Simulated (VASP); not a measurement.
# CdSe in VASP: notebook, part 2 of 2

VASP 6.6.1. Earlier steps stand in the parts before.

### 4 Work function, PBEsol

This run uses another cell than the first one, of 42.28 Å³/atom, 0.789 times its volume.

Contents of INCAR:

```
SYSTEM = CdSe
PREC = Accurate
ENCUT = 520
EDIFF = 1E-6
ISMEAR = 0
SIGMA = 0.05
LREAL = .False.
LASPH = .True.
NELM = 80
ALGO = Normal
ISIF = 2
LWAVE = .False.
LCHARG = .True.
LDIPOL = .True.
IDIPOL = 3
DIPOL = 0.5 0.5 0.500
GGA = PS
LVHAR = .True.
LVACPOTAV = .True.
KPAR = 8
```

Contents of KPOINTS:

```
Automatic mesh
0
Gamma
  6 4 1
  0 0 0
```

Contents of POSCAR:

```
CdSe
1.0
    4.3000000000      0.0000000000      0.0000000000
    0.0000000000      7.0200000000      0.0000000000
    0.0000000000      0.0000000000     22.4130307866
Cd Se
8 8
Direct
    0.0000000001      0.0000000000      0.2230845104
    0.5000000000      0.5000000000      0.2784676084
    0.5000000001      0.0000000000      0.3892338041
    1.0000000000      0.5000000000      0.4446169021
    0.0000000001      0.0000000000      0.5553830979
    0.5000000000      0.5000000000      0.6107661959
    0.5000000001      0.0000000000      0.7215323916
    1.0000000000      0.5000000000      0.7769154896
    0.0000000001      0.3850000000      0.2230845104
    0.5000000000      0.8850000000      0.2784676084
    0.5000000001      0.3850000000      0.3892338041
    1.0000000000      0.8850000000      0.4446169021
    0.0000000001      0.3850000000      0.5553830979
    0.5000000000      0.8850000000      0.6107661959
    0.5000000001      0.3850000000      0.7215323916
    1.0000000000      0.8850000000      0.7769154896
```

Potentials or basis: VASP PAW PBE potentials, release 64 (Cd, Se).

Command:

```sh
> cat potpaw_PBE.64/Cd/POTCAR potpaw_PBE.64/Se/POTCAR > POTCAR
> mpirun -np 8 vasp_std > vasp.out
```

OUTCAR:

```text
SYSTEM = CdSe
   PREC = Accurate
   ENCUT = 520
   EDIFF = 1E-6
   ISMEAR = 0
   LREAL = .False.
   LASPH = .True.
   NELM = 80
   ISIF = 2
   GGA = PS

 ion  position               nearest neighbor table
   1  0.000  0.000  0.223-  10 2.61  10 2.61   9 2.70
   2  0.500  0.500  0.278-  11 2.61   9 2.61   9 2.61  10 2.70
   3  0.500  0.000  0.389-  10 2.61  12 2.61  12 2.61  11 2.70
   4  0.000  0.500  0.445-  13 2.61  11 2.61  11 2.61  12 2.70
   5  0.000  0.000  0.555-  12 2.61  14 2.61  14 2.61  13 2.70
[... 1278 lines left out ...]
  Total        1.4781306     -6.2229784      2.7048510      0.0000000      0.0000000      0.0000000
  in kB        3.5003964    -14.7367841      6.4054223      0.0000000      0.0000000      0.0000000
  external PRESSURE =      -1.6103218 kB  Pullay stress =       0.0000000 kB

 VOLUME and BASIS-vectors are now :
 -----------------------------------------------------------------------------
  energy-cutoff  :      520.00
  volume of cell :      676.56
      direct lattice vectors                 reciprocal lattice vectors
     4.300000000  0.000000000  0.000000000     0.232558140  0.000000000  0.000000000
     0.000000000  7.020000000  0.000000000     0.000000000  0.142450142  0.000000000
     0.000000000  0.000000000 22.413030787     0.000000000  0.000000000  0.044616902

 POSITION                                       TOTAL-FORCE (eV/Angst)
 -----------------------------------------------------------------------------------
      0.00000      0.00000      5.00000         0.000000      1.060244      0.772303
      2.15000      3.51000      6.24130         0.000000     -0.210043     -0.225169
      2.15000      0.00000      8.72391         0.000000      0.451952      0.198713
      0.00000      3.51000      9.96521         0.000000      0.208524     -0.100169
      0.00000      0.00000     12.44782         0.000000      0.208524      0.100169
      2.15000      3.51000     13.68912         0.000000      0.451952     -0.198713
[... 8 lines left out ...]
      2.15000      2.70270     16.17173         0.000000     -0.542861      0.616239
      0.00000      6.21270     17.41303         0.000000     -0.419412      0.440764
 -----------------------------------------------------------------------------------
    total drift:                               -0.000001      0.000401     -0.000025

  FREE ENERGIE OF THE ION-ELECTRON SYSTEM (eV)
  ---------------------------------------------------
  free  energy   TOTEN  =       -47.1332264751 eV

  energy  without entropy=      -47.1332264751  energy(sigma->0) =      -47.13322648

 vacuum level on the upper side and lower side of the slab         3.942         3.942
```

OSZICAR:

```text
N       E                     dE             d eps       ncg     rms          rms(c)
DAV:   1     0.103567242173E+04    0.10357E+04   -0.63382E+04  2064   0.143E+03
DAV:   2     0.367593228935E+02   -0.99891E+03   -0.96650E+03  2336   0.341E+02
DAV:   3    -0.485745136528E+02   -0.85334E+02   -0.84381E+02  2368   0.919E+01
[... 14 lines left out ...]
DAV:  18    -0.471332128952E+02   -0.40429E-04   -0.61291E-06  1654   0.668E-03    0.307E-03
DAV:  19    -0.471332197938E+02   -0.68986E-05   -0.12211E-06  1604   0.283E-03    0.167E-03
DAV:  20    -0.471332248510E+02   -0.50573E-05   -0.56059E-07  1434   0.154E-03    0.115E-03
DAV:  21    -0.471332262354E+02   -0.13843E-05   -0.29887E-07  1432   0.905E-04    0.722E-04
DAV:  22    -0.471332264751E+02   -0.23978E-06   -0.37753E-08  1308   0.433E-04
   1 F= -.47133226E+02 E0= -.47133226E+02  d E =-.212016E-12
```

It took 5.1 min on 8 MPI ranks of Intel Xeon Platinum 8488C (Sapphire Rapids), shared host; peak memory 0.88 GiB.

Results:

| Property | Result |
| --- | --- |
| Free energy | -47.1332 eV |
| Largest force | 1.312 eV/Å |
| Band gap on the k mesh | 0.48 eV, direct |
| Ionisation potential of the upper face | 5.02 eV |

Forces on the atoms (eV/Å):
```
Cd   0.000  1.060  0.772
Cd   0.000 -0.210 -0.225
Cd   0.000  0.452  0.199
Cd   0.000  0.209 -0.100
Cd   0.000  0.209  0.100
Cd   0.000  0.452 -0.199
Cd   0.000 -0.210  0.225
Cd   0.000  1.060 -0.772
Se   0.000 -0.419 -0.441
Se   0.000 -0.543 -0.616
Se   0.000 -0.264  0.235
Se   0.000 -0.284 -0.163
Se   0.000 -0.284  0.163
Se   0.000 -0.264 -0.235
Se   0.000 -0.543  0.616
Se   0.000 -0.419  0.441
```

Levels at points of the mesh, in eV from the valence-band top:
```tsv
k point	band 69	band 70	band 71	band 72	band 73	band 74	band 75	band 76
(0.00, 0.00, 0.00)	-0.19	-0.16	-0.10	0.00	0.48	1.04	2.04	2.44
(0.50, 0.00, 0.00)	-1.32	-1.06	-0.48	-0.46	1.77	1.80	3.26	3.33
(0.00, 0.50, 0.00)	-0.28	-0.28	-0.26	-0.26	1.58	1.58	2.77	2.77
(0.50, 0.50, 0.00)	-1.17	-1.17	-0.49	-0.49	1.89	1.89	2.96	2.96
```

Caveat: the PAW data sets were made with another functional, which shifts forces and pressure a little.

### 5 Work function, PBEsol

This run uses another cell than the first one, of 64.92 Å³/atom, 1.211 times its volume.

INCAR is that of step 4.

KPOINTS is that of step 4.

Contents of POSCAR:

```
CdSe
1.0
    4.3000000000      0.0000000000      0.0000000000
    0.0000000000      7.0200000000      0.0000000000
    0.0000000000      0.0000000000     34.4130307866
Cd Se
8 8
Direct
    0.0000000001      0.0000000000      0.3196463592
    0.5000000000      0.5000000000      0.3557170874
    0.5000000001      0.0000000000      0.4278585436
    1.0000000000      0.5000000000      0.4639292718
    0.0000000001      0.0000000000      0.5360707282
    0.5000000000      0.5000000000      0.5721414564
    0.5000000001      0.0000000000      0.6442829126
    1.0000000000      0.5000000000      0.6803536408
    0.0000000001      0.3850000000      0.3196463592
    0.5000000000      0.8850000000      0.3557170874
    0.5000000001      0.3850000000      0.4278585436
    1.0000000000      0.8850000000      0.4639292718
    0.0000000001      0.3850000000      0.5360707282
    0.5000000000      0.8850000000      0.5721414564
    0.5000000001      0.3850000000      0.6442829126
    1.0000000000      0.8850000000      0.6803536408
```

Potentials or basis: VASP PAW PBE potentials, release 64 (Cd, Se).

Command:

```sh
> cat potpaw_PBE.64/Cd/POTCAR potpaw_PBE.64/Se/POTCAR > POTCAR
> mpirun -np 8 vasp_std > vasp.out
```

OUTCAR:

```text
SYSTEM = CdSe
   PREC = Accurate
   ENCUT = 520
   EDIFF = 1E-6
   ISMEAR = 0
   LREAL = .False.
   LASPH = .True.
   NELM = 80
   ISIF = 2
   GGA = PS

 ion  position               nearest neighbor table
   1  0.000  0.000  0.320-  10 2.61  10 2.61   9 2.70
   2  0.500  0.500  0.356-  11 2.61   9 2.61   9 2.61  10 2.70
   3  0.500  0.000  0.428-  10 2.61  12 2.61  12 2.61  11 2.70
   4  0.000  0.500  0.464-  11 2.61  11 2.61  13 2.61  12 2.70
   5  0.000  0.000  0.536-  14 2.61  14 2.61  12 2.61  13 2.70
[... 1276 lines left out ...]
  Total        1.4757343     -6.2305477      2.7131490      0.0000000      0.0000000      0.0000000
  in kB        2.2760944     -9.6096666      4.1846172      0.0000000      0.0000000      0.0000000
  external PRESSURE =      -1.0496517 kB  Pullay stress =       0.0000000 kB

 VOLUME and BASIS-vectors are now :
 -----------------------------------------------------------------------------
  energy-cutoff  :      520.00
  volume of cell :     1038.79
      direct lattice vectors                 reciprocal lattice vectors
     4.300000000  0.000000000  0.000000000     0.232558140  0.000000000  0.000000000
     0.000000000  7.020000000  0.000000000     0.000000000  0.142450142  0.000000000
     0.000000000  0.000000000 34.413030787     0.000000000  0.000000000  0.029058760

 POSITION                                       TOTAL-FORCE (eV/Angst)
 -----------------------------------------------------------------------------------
      0.00000      0.00000     11.00000         0.000000      1.060654      0.772166
      2.15000      3.51000     12.24130         0.000000     -0.210191     -0.224507
      2.15000      0.00000     14.72391         0.000000      0.452178      0.199727
      0.00000      3.51000     15.96521         0.000000      0.208616     -0.100749
      0.00000      0.00000     18.44782         0.000000      0.208616      0.100749
      2.15000      3.51000     19.68912         0.000000      0.452178     -0.199727
[... 8 lines left out ...]
      2.15000      2.70270     22.17173         0.000000     -0.543122      0.616259
      0.00000      6.21270     23.41303         0.000000     -0.419395      0.440385
 -----------------------------------------------------------------------------------
    total drift:                               -0.000001      0.000441     -0.000025

  FREE ENERGIE OF THE ION-ELECTRON SYSTEM (eV)
  ---------------------------------------------------
  free  energy   TOTEN  =       -47.1348230841 eV

  energy  without entropy=      -47.1348230841  energy(sigma->0) =      -47.13482308

 vacuum level on the upper side and lower side of the slab         2.573         2.573
```

stdout:

```text
POSCAR found type information on POSCAR CdSe
 POSCAR found :  2 types and      16 ions
 scaLAPACK will be used
 -----------------------------------------------------------------------------
[... 42 lines left out ...]
|     Did not find any points to average over, which means that no vacuum     |
|     field-free region was found. Please increase the size of  your cell     |
|     in the dimension of the dipole correction to obtain accurate            |
|     workfunction values.                                                    |
|                                                                             |
 -----------------------------------------------------------------------------
```

Run time: 9.3 min. Hardware: 8 MPI ranks of Intel Xeon Platinum 8488C (Sapphire Rapids), shared host; peak memory 1.3 GiB.

What came out:

* Free energy: -47.1348 eV
* Largest force: 1.312 eV/Å
* Band gap on the k mesh: 0.48 eV, direct
* Ionisation potential of the upper face: 5.03 eV

Forces in eV/Å, atoms in the order of the input:
```
Cd   0.000  1.061  0.772
Cd   0.000 -0.210 -0.225
Cd   0.000  0.452  0.200
Cd   0.000  0.209 -0.101
Cd   0.000  0.209  0.101
Cd   0.000  0.452 -0.200
Cd   0.000 -0.210  0.225
Cd   0.000  1.061 -0.772
Se   0.000 -0.419 -0.440
Se   0.000 -0.543 -0.616
Se   0.000 -0.265  0.235
Se   0.000 -0.284 -0.163
Se   0.000 -0.284  0.163
Se   0.000 -0.265 -0.235
Se   0.000 -0.543  0.616
Se   0.000 -0.419  0.440
```

Levels at points of the mesh, in eV from the valence-band top:
```tsv
k point	band 68	band 69	band 70	band 71	band 72	band 73	band 74	band 75	band 76	band 77
(0.00, 0.00, 0.00)	-0.49	-0.19	-0.16	-0.10	0.00	0.48	1.04	2.04	2.44	2.79
(0.50, 0.00, 0.00)	-1.34	-1.32	-1.06	-0.48	-0.46	1.77	1.80	3.26	3.33	3.52
(0.00, 0.50, 0.00)	-0.79	-0.28	-0.28	-0.26	-0.26	1.58	1.58	2.77	2.77	2.93
(0.50, 0.50, 0.00)	-1.29	-1.17	-1.17	-0.48	-0.48	1.88	1.88	2.96	2.96	3.20
```

Caveat: the PAW data sets were made with another functional, which shifts forces and pressure a little.

### 6 The runs side by side

```tsv
cell	vacuum (Å)	gap on the mesh (eV)	largest force (eV/Å)
Pmc2_1, 53.6 Å³/atom	-	0.48	1.31
Pmc2_1, 32.85 Å³/atom	5	0.38	1.22
Pmc2_1, 42.28 Å³/atom	10	0.48	1.31
Pmc2_1, 64.92 Å³/atom	22	0.48	1.31
```

Alike in all rows: task work function; level PBEsol; potentials or basis VASP PAW PBE potentials, release 64 (Cd, Se); no spin polarisation; k mesh 6 × 4 × 1; cutoff (eV) 520; smearing gaussian 0.05 eV.

Without relaxation the gap runs from 0.38 eV (PBEsol) to 0.48 eV (PBEsol).

Caveats: the PAW data sets were made with another functional, which shifts forces and pressure a little.

Total energies depend on the potentials used, so only differences within one code and one set of settings carry meaning.

Checking the settings:

The output of one of the VASP runs behind these results (CdSe, PBEsol, 6×4×1 mesh; its input isn't in this part, but step 6 uses its results) holds a warning:

```
The minimum charge density times volume of the cell along the axis
of the dipole correction is larger 1E-1, which could mean that your
workfunction is not accurate as there is no field free region in
your cell. Please consider either increasing the size of your cell
along the dipole correction (vacuum dimension) or perhaps
increasing the precision of your calculation.
```

The vacuum is too thin. The density hasn't died away where the dipole correction puts its step in the potential, so the correction isn't reliable.

The run was repeated with 8 Å more vacuum around the slab, and nothing else changed.

The warning no longer appears.

|  | first run | second run |
| --- | --- | --- |
| gap on the k mesh (eV) | 0.38 | 0.48 |
| energy per atom, σ → 0 (eV) | -2.9517 | -2.9458 |
| largest force on an atom, counting any that are held fixed (eV/Å) | 1.224 | 1.312 |

With the change the largest force rises by 0.088 eV/Å and the energy per atom rises by 0.0059 eV. As far as this setting goes, the second run's values are the better ones. The other settings are as before, and weren't tested. A separate warning, that VASP found no points to average the vacuum level over, does appear in that run's output, so the level should be checked against the potential. The second run is a new one, and none of those above.

Both runs used VASP 6.6.1, the later one in a build with local bug fixes that don't change this comparison. The second took 33 min on one core of an Intel Xeon Platinum 8375C, on a shared host.
